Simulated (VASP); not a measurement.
# GW on NiO, part 3 of 9

Wanted: how far GW moves the Kohn-Sham levels of NiO. The cell is of the rock-salt type, one of the forms listed for this formula. The start is a cell from a database of measured crystal structures.

VASP 6.6.1, plane waves and PAW; the level of theory is named at each step.

Still holding for the runs below: The cell holds one magnetic atom, so no antiferromagnetic order fits into it.

So far. Step 2 (Ground state): The cell has a gap of 0.711 eV on mesh and path and a pressure of -22.4 GPa, which holds the misfit of the given cell and coordinates with this functional, and any error of cutoff, mesh and data sets. Step 3 (Empty bands, functional LDA, Hubbard Ni: shell: d, U: 4): WAVECAR now holds 100 bands for 16 electrons. Its independent-particle dielectric tensor has xx, yy, zz = 7.2, 7.2, 7.2 on this mesh, which isn't tested for convergence in mesh or bands and lacks local fields.

**4. evGW0**

This step: evGW0 on LDA+U, spin-polarised from a ferromagnetic start (one magnetic atom a cell); plane waves and PAW (Ni_GW, O_GW) (VASP 6.6.1).

The lowest NBANDSGW levels in G are updated for four passes while W stays fixed, so the result depends less on the starting levels. The Hubbard tags are dropped, since the self-energy takes the place of U.

Contents of INCAR:

```
SYSTEM = NiO
PREC = Accurate
ENCUT = 440
ISMEAR = 0
SIGMA = 0.01
LREAL = .FALSE.
GGA = CA
NBANDS = 100
ISPIN = 2
MAGMOM = 1 0
LASPH = .TRUE.
LMAXMIX = 4
ALGO = EVGW0
NELMGW = 4
ENCUTGW = 180
NOMEGA = 48
PRECFOCK = Fast
NBANDSGW = 20
LWAVE = .FALSE.
LCHARG = .FALSE.
```

Contents of POSCAR:

```
NiO
1.0
    0.0000000000      2.0859016414      2.0859016414
    2.0859016414      0.0000000000      2.0859016414
    2.0859016414      2.0859016414      0.0000000000
Ni O
1 1
Direct
    0.0000000000      0.0000000000      0.0000000000
    0.5000000000      0.5000000000      0.5000000000
```

Contents of KPOINTS:

```
Automatic mesh
0
Gamma
8 8 8
0 0 0
```

Potentials, in the order of the species: Ni_GW and O_GW (LDA family, release 64).

On the command line:

```console
$ mpirun -np 4 vasp_std
```

Log:

```text
[banner, memory and clock lines left out]
running    4 mpi-ranks, on    1 nodes
 distrk:  each k-point on    4 cores,    1 groups
 distr:  one band on    1 cores,    4 groups

 POSCAR found type information on POSCAR NiO
 POSCAR found :  2 types and       2 ions
|                                                                             |
|           W    W    AA    RRRRR   N    N  II  N    N   GGGG   !!!           |
|           W    W   A  A   R    R  NN   N  II  NN   N  G    G  !!!           |
|           W    W  A    A  R    R  N N  N  II  N N  N  G       !!!           |
|           W WW W  AAAAAA  RRRRR   N  N N  II  N  N N  G  GGG   !            |
|           WW  WW  A    A  R   R   N   NN  II  N   NN  G    G                |
|           W    W  A    A  R    R  N    N  II  N    N   GGGG   !!!           |
|                                                                             |
|     The default for ENCUTGWSOFT is different in this version of VASP.       |
|     please manually set ENCUTGWSOFT =180 in the INCAR file.                 |
|                                                                             |

 LDA part: xc-table for (Slater(with rela. corr.)+CA(PZ))
 , standard interpolation
 found WAVECAR, reading the header
 POSCAR, INCAR and KPOINTS ok, starting setup
 FFT: planning ... GRIDC
 FFT: planning ... GRID_SOFT
 FFT: planning ... GRID
 reading WAVECAR
 the WAVECAR file was read successfully
 initial charge from wavefunction
 available memory per node:     69.58 GB, setting MAXMEM to     71251

 The Fermi energy was updated, please check that it is located mid-gap
 values below the HOMO (VB) or above the LUMO (CB) will cause erroneous energies
 E-fermi :   4.2366

 calculate exact exchange contribution
 the WAVEDER file was read successfully
energies w=
    0.000    0.000    0.794    0.000    1.584    0.000    2.368    0.000
    3.144    0.000    3.908    0.000    4.659    0.000    5.398    0.000
    6.122    0.000    6.833    0.000    7.532    0.000    8.219    0.000
    8.896    0.000    9.565    0.000   10.228    0.000   10.888    0.000
   11.546    0.000   12.206    0.000   12.870    0.000   13.541    0.000
   14.223    0.000   14.919    0.000   15.634    0.000   16.372    0.000
   17.139    0.000   17.939    0.000   18.780    0.000   19.670    0.000
   20.618    0.000   21.637    0.000   22.737    0.000   23.938    0.000
   25.259    0.000   26.726    0.000   28.373    0.000   30.242    0.000
   32.390    0.000   34.893    0.000   37.857    0.000   41.429    0.000
   45.828    0.000   51.385    0.000   58.628    0.000   68.459    0.000
   82.548    0.000  104.374    0.000  142.590    0.000  226.329    0.000
 responsefunction array rank=     116
 LDA part: xc-table for (Slater(with rela. corr.)+CA(PZ))
 , standard interpolation

 min. memory requirement per mpi rank    758.5 MB, per node   3034.1 MB

 allocating  12 responsefunctions rank=   116
 shmem allocating  48 responsefunctions rank=   116
 response function shared by NCSHMEM nodes    1
 Doing           12  frequencies on each core in blocks of           48
NQ=   1    0.0000    0.0000    0.0000,
|.........|.........|.........|.........|.........|.........|.........|.........|.........|.........|.........|.........
 performed       1737000 updates of chi_q(r,r)
 total number of BLAS operations        177.47 Gflops
NQ=   2    0.1250    0.0000    0.0000,
|.........|.........|.........|.........|.........|.........|.........|.........|.........|.........|.........|.........
 performed       4906000 updates of chi_q(r,r)
 total number of BLAS operations        467.75 Gflops
NQ=   3    0.2500    0.0000    0.0000,
|.........|.........|.........|.........|.........|.........|.........|.........|.........|.........|.........|.........
 performed       8075000 updates of chi_q(r,r)
 total number of BLAS operations        711.25 Gflops
NQ=   4    0.3750    0.0000    0.0000,
|.........|.........|.........|.........|.........|.........|.........|.........|.........|.........|.........|.........
 performed      11244000 updates of chi_q(r,r)
 total number of BLAS operations        959.75 Gflops
NQ=   5    0.5000    0.0000    0.0000,
|.........|.........|.........|.........|.........|.........|.........|.........|.........|.........|.........|.........
 performed      13613000 updates of chi_q(r,r)
 total number of BLAS operations       1180.83 Gflops
NQ=   6    0.1250    0.1250    0.0000,
|.........|.........|.........|.........|.........|.........|.........|.........|.........|.........|.........|.........
 performed      16422000 updates of chi_q(r,r)
 total number of BLAS operations       1428.61 Gflops
NQ=   7    0.2500    0.1250    0.0000,
|.........|.........|.........|.........|.........|.........|.........|.........|.........|.........|.........|.........
 performed      21223000 updates of chi_q(r,r)
 total number of BLAS operations       1805.07 Gflops
NQ=   8    0.3750    0.1250    0.0000,
|.........|.........|.........|.........|.........|.........|.........|.........|.........|.........|.........|.........
 performed      26024000 updates of chi_q(r,r)
 total number of BLAS operations       2189.17 Gflops
NQ=   9    0.5000    0.1250    0.0000,
|.........|.........|.........|.........|.........|.........|.........|.........|.........|.........|.........|.........
 performed      30825000 updates of chi_q(r,r)
 total number of BLAS operations       2565.63 Gflops
NQ=  10   -0.3750    0.1250    0.0000,
|.........|.........|.........|.........|.........|.........|.........|.........|.........|.........|.........|.........
 performed      35626000 updates of chi_q(r,r)
 total number of BLAS operations       2957.45 Gflops
NQ=  11   -0.2500    0.1250    0.0000,
|.........|.........|.........|.........|.........|.........|.........|.........|.........|.........|.........|.........
 performed      40427000 updates of chi_q(r,r)
 total number of BLAS operations       3341.55 Gflops
NQ=  12   -0.1250    0.1250    0.0000,
|.........|.........|.........|.........|.........|.........|.........|.........|.........|.........|.........|.........
 performed      44156000 updates of chi_q(r,r)
 total number of BLAS operations       3610.81 Gflops
NQ=  13    0.2500    0.2500    0.0000,
|.........|.........|.........|.........|.........|.........|.........|.........|.........|.........|.........|.........
 performed      46965000 updates of chi_q(r,r)
 total number of BLAS operations       3840.07 Gflops
NQ=  14    0.3750    0.2500    0.0000,
|.........|.........|.........|.........|.........|.........|.........|.........|.........|.........|.........|.........
 performed      51766000 updates of chi_q(r,r)
[...]
performed     114789000 updates of chi_q(r,r)
 total number of BLAS operations       9217.61 Gflops
 resolving degeneracies of screened two electron integrals

 calculate QP shifts <psi_nk| G(iteration)W_0 |psi_nk>: iteration 3
 allocating  12 responsefunctions rank=   116
 shmem allocating  48 responsefunctions rank=   116
 response function shared by NCSHMEM nodes    1
 Doing           12  frequencies on each core in blocks of           48
NQ=   1    0.0000    0.0000    0.0000,
|.........|.........|.........|.........|.........|.........|.........|.........|.........|.........|.........|.........
 performed       1737000 updates of chi_q(r,r)
 total number of BLAS operations        177.47 Gflops
NQ=   2    0.1250    0.0000    0.0000,
|.........|.........|.........|.........|.........|.........|.........|.........|.........|.........|.........|.........
 performed       4906000 updates of chi_q(r,r)
 total number of BLAS operations        467.75 Gflops
NQ=   3    0.2500    0.0000    0.0000,
|.........|.........|.........|.........|.........|.........|.........|.........|.........|.........|.........|.........
 performed       8075000 updates of chi_q(r,r)
 total number of BLAS operations        711.25 Gflops
NQ=   4    0.3750    0.0000    0.0000,
|.........|.........|.........|.........|.........|.........|.........|.........|.........|.........|.........|.........
 performed      11244000 updates of chi_q(r,r)
 total number of BLAS operations        959.75 Gflops
NQ=   5    0.5000    0.0000    0.0000,
|.........|.........|.........|.........|.........|.........|.........|.........|.........|.........|.........|.........
 performed      13613000 updates of chi_q(r,r)
 total number of BLAS operations       1180.83 Gflops
NQ=   6    0.1250    0.1250    0.0000,
|.........|.........|.........|.........|.........|.........|.........|.........|.........|.........|.........|.........
 performed      16422000 updates of chi_q(r,r)
 total number of BLAS operations       1428.61 Gflops
NQ=   7    0.2500    0.1250    0.0000,
|.........|.........|.........|.........|.........|.........|.........|.........|.........|.........|.........|.........
 performed      21223000 updates of chi_q(r,r)
 total number of BLAS operations       1805.07 Gflops
NQ=   8    0.3750    0.1250    0.0000,
|.........|.........|.........|.........|.........|.........|.........|.........|.........|.........|.........|.........
 performed      26024000 updates of chi_q(r,r)
 total number of BLAS operations       2189.17 Gflops
NQ=   9    0.5000    0.1250    0.0000,
|.........|.........|.........|.........|.........|.........|.........|.........|.........|.........|.........|.........
 performed      30825000 updates of chi_q(r,r)
 total number of BLAS operations       2565.63 Gflops
NQ=  10   -0.3750    0.1250    0.0000,
|.........|.........|.........|.........|.........|.........|.........|.........|.........|.........|.........|.........
 performed      35626000 updates of chi_q(r,r)
 total number of BLAS operations       2957.45 Gflops
NQ=  11   -0.2500    0.1250    0.0000,
|.........|.........|.........|.........|.........|.........|.........|.........|.........|.........|.........|.........
 performed      40427000 updates of chi_q(r,r)
 total number of BLAS operations       3341.55 Gflops
NQ=  12   -0.1250    0.1250    0.0000,
|.........|.........|.........|.........|.........|.........|.........|.........|.........|.........|.........|.........
 performed      44156000 updates of chi_q(r,r)
 total number of BLAS operations       3610.81 Gflops
NQ=  13    0.2500    0.2500    0.0000,
|.........|.........|.........|.........|.........|.........|.........|.........|.........|.........|.........|.........
 performed      46965000 updates of chi_q(r,r)
 total number of BLAS operations       3840.07 Gflops
NQ=  14    0.3750    0.2500    0.0000,
|.........|.........|.........|.........|.........|.........|.........|.........|.........|.........|.........|.........
 performed      51766000 updates of chi_q(r,r)
 total number of BLAS operations       4208.96 Gflops
NQ=  15    0.5000    0.2500    0.0000,
|.........|.........|.........|.........|.........|.........|.........|.........|.........|.........|.........|.........
 performed      56567000 updates of chi_q(r,r)
 total number of BLAS operations       4593.06 Gflops
NQ=  16   -0.3750    0.2500    0.0000,
|.........|.........|.........|.........|.........|.........|.........|.........|.........|.........|.........|.........
 performed      61368000 updates of chi_q(r,r)
 total number of BLAS operations       4977.16 Gflops
NQ=  17   -0.2500    0.2500    0.0000,
|.........|.........|.........|.........|.........|.........|.........|.........|.........|.........|.........|.........
 performed      65097000 updates of chi_q(r,r)
 total number of BLAS operations       5257.87 Gflops
NQ=  18    0.3750    0.3750    0.0000,
|.........|.........|.........|.........|.........|.........|.........|.........|.........|.........|.........|.........
 performed      67906000 updates of chi_q(r,r)
 total number of BLAS operations       5482.62 Gflops
NQ=  19    0.5000    0.3750    0.0000,
|.........|.........|.........|.........|.........|.........|.........|.........|.........|.........|.........|.........
 performed      72707000 updates of chi_q(r,r)
 total number of BLAS operations       5874.44 Gflops
NQ=  20   -0.3750    0.3750    0.0000,
|.........|.........|.........|.........|.........|.........|.........|.........|.........|.........|.........|.........
 performed      76436000 updates of chi_q(r,r)
 total number of BLAS operations       6178.78 Gflops
NQ=  21    0.5000    0.5000    0.0000,
|.........|.........|.........|.........|.........|.........|.........|.........|.........|.........|.........|.........
 performed      78621000 updates of chi_q(r,r)
 total number of BLAS operations       6326.75 Gflops
NQ=  22    0.3750    0.2500    0.1250,
|.........|.........|.........|.........|.........|.........|.........|.........|.........|.........|.........|.........
 performed      83470000 updates of chi_q(r,r)
 total number of BLAS operations       6699.33 Gflops
NQ=  23    0.5000    0.2500    0.1250,
|.........|.........|.........|.........|.........|.........|.........|.........|.........|.........|.........|.........
 performed      89071000 updates of chi_q(r,r)
 total number of BLAS operations       7138.51 Gflops
NQ=  24   -0.3750    0.2500    0.1250,
|.........|.........|.........|.........|.........|.........|.........|.........|.........|.........|.........|.........
 performed      93456000 updates of chi_q(r,r)
 total number of BLAS operations       7461.83 Gflops
NQ=  25    0.5000    0.3750    0.1250,
|.........|.........|.........|.........|.........|.........|.........|.........|.........|.........|.........|.........
 performed      98305000 updates of chi_q(r,r)
 total number of BLAS operations       7865.45 Gflops
NQ=  26   -0.3750    0.3750    0.1250,
|.........|.........|.........|.........|.........|.........|.........|.........|.........|.........|.........|.........
 performed     103906000 updates of chi_q(r,r)
 total number of BLAS operations       8322.55 Gflops
NQ=  27   -0.2500    0.3750    0.1250,
|.........|.........|.........|.........|.........|.........|.........|.........|.........|.........|.........|.........
 performed     108243000 updates of chi_q(r,r)
 total number of BLAS operations       8669.54 Gflops
NQ=  28   -0.3750    0.5000    0.1250,
|.........|.........|.........|.........|.........|.........|.........|.........|.........|.........|.........|.........
 performed     111972000 updates of chi_q(r,r)
 total number of BLAS operations       8992.22 Gflops
NQ=  29   -0.2500    0.5000    0.2500,
|.........|.........|.........|.........|.........|.........|.........|.........|.........|.........|.........|.........
 performed     114789000 updates of chi_q(r,r)
 total number of BLAS operations       9217.61 Gflops
 resolving degeneracies of screened two electron integrals

 calculate QP shifts <psi_nk| G(iteration)W_0 |psi_nk>: iteration 4
 entering main loop
```

The job ended after 25 min (4 MPI ranks of Intel Xeon 6975P-C (Granite Rapids), shared host; peak memory 2.3 GiB; 1.6 h of CPU time).

**Correction: the frequency grid was too coarse**

VASP gave no warning about it, but the frequency grid of the run of step 4 is coarse. NOMEGA = 48 has to cover frequencies up to 226 eV, and near 10 eV its points are 0.66 eV apart. Unless CSHIFT is set, fewer frequencies also mean a wider broadening of the response, and a wide broadening shifts the quasiparticle levels.

The cure is more frequencies, with the end of the grid's dense part (OMEGAMAX) set by hand. CSHIFT is fixed as well, or the broadening would change with every grid. After a fresh ground state and empty bands, the GW step runs with these changes:

```diff
-NOMEGA = 48
+NOMEGA = 384
+MAXMEM = 1400
+OMEGAMAX = 30
+CSHIFT = 0.2
```

MAXMEM only caps each rank's memory. All runs of the test:

| run | NOMEGA | OMEGAMAX (eV) | CSHIFT (eV) | spacing near 10 eV (eV) | gap (eV) | wall time |
| --- | --- | --- | --- | --- | --- | --- |
| first run | 48 | default | default | 0.66 | 2.655 | 25 min |
| the same again | 48 | default | default | 0.66 | 2.655 | 33 min |
| test | 192 | 30 | 0.4 | 0.30 | 2.642 | 40 min |
| test | 192 | 30 | 0.2 | 0.30 | 2.589 | 49 min |
| rerun | 384 | 30 | 0.2 | 0.15 | 2.593 | 41 min |
| test | 384 | 30 | 0.1 | 0.15 | 2.574 | 34 min |

Doubling the grid from 192 to 384 points moves the gap by 4 meV. Halving the broadening from 0.4 to 0.2 eV moves it by 53 meV, and halving it again by 19 meV. The first run was on 4 MPI ranks of Intel Xeon 6975P-C (Granite Rapids), shared host. The new runs used another build of VASP 6.6.1, on 10 MPI ranks of AMD EPYC (Zen 4) in a virtual machine, shared host.

The gap goes from 2.655 to 2.593 eV. Any other number above that rests on the quasiparticle levels is still that of the coarse grid. Convergence in the bands, the response cutoff and the k mesh is a separate matter, which this test doesn't settle.

The last of its 4 passes still moves the gap by 0.03 eV, so it hasn't reached self-consistency.

[end of part 3 of 9]

[Lines on the potential files, build, host, timing and source positions are cut from VASP's logs without a mark.]

[Logs are printed without paths, hosts, clocks, repeated set-up lines and the standing remarks that a program may print on its own settings, such as how far it seeks lower states.]

[Hosts, paths, dates, database ids (printed as entryN), source tags and the programs' standing remarks are cut or masked in the printed files.]

[Pressures printed for these runs are not shown converged in the cutoff: they can be off by several GPa and have the wrong sign.]

[In band tables of VASP the shares of atoms and orbitals are scaled to a sum of 1 inside the atoms' spheres.]
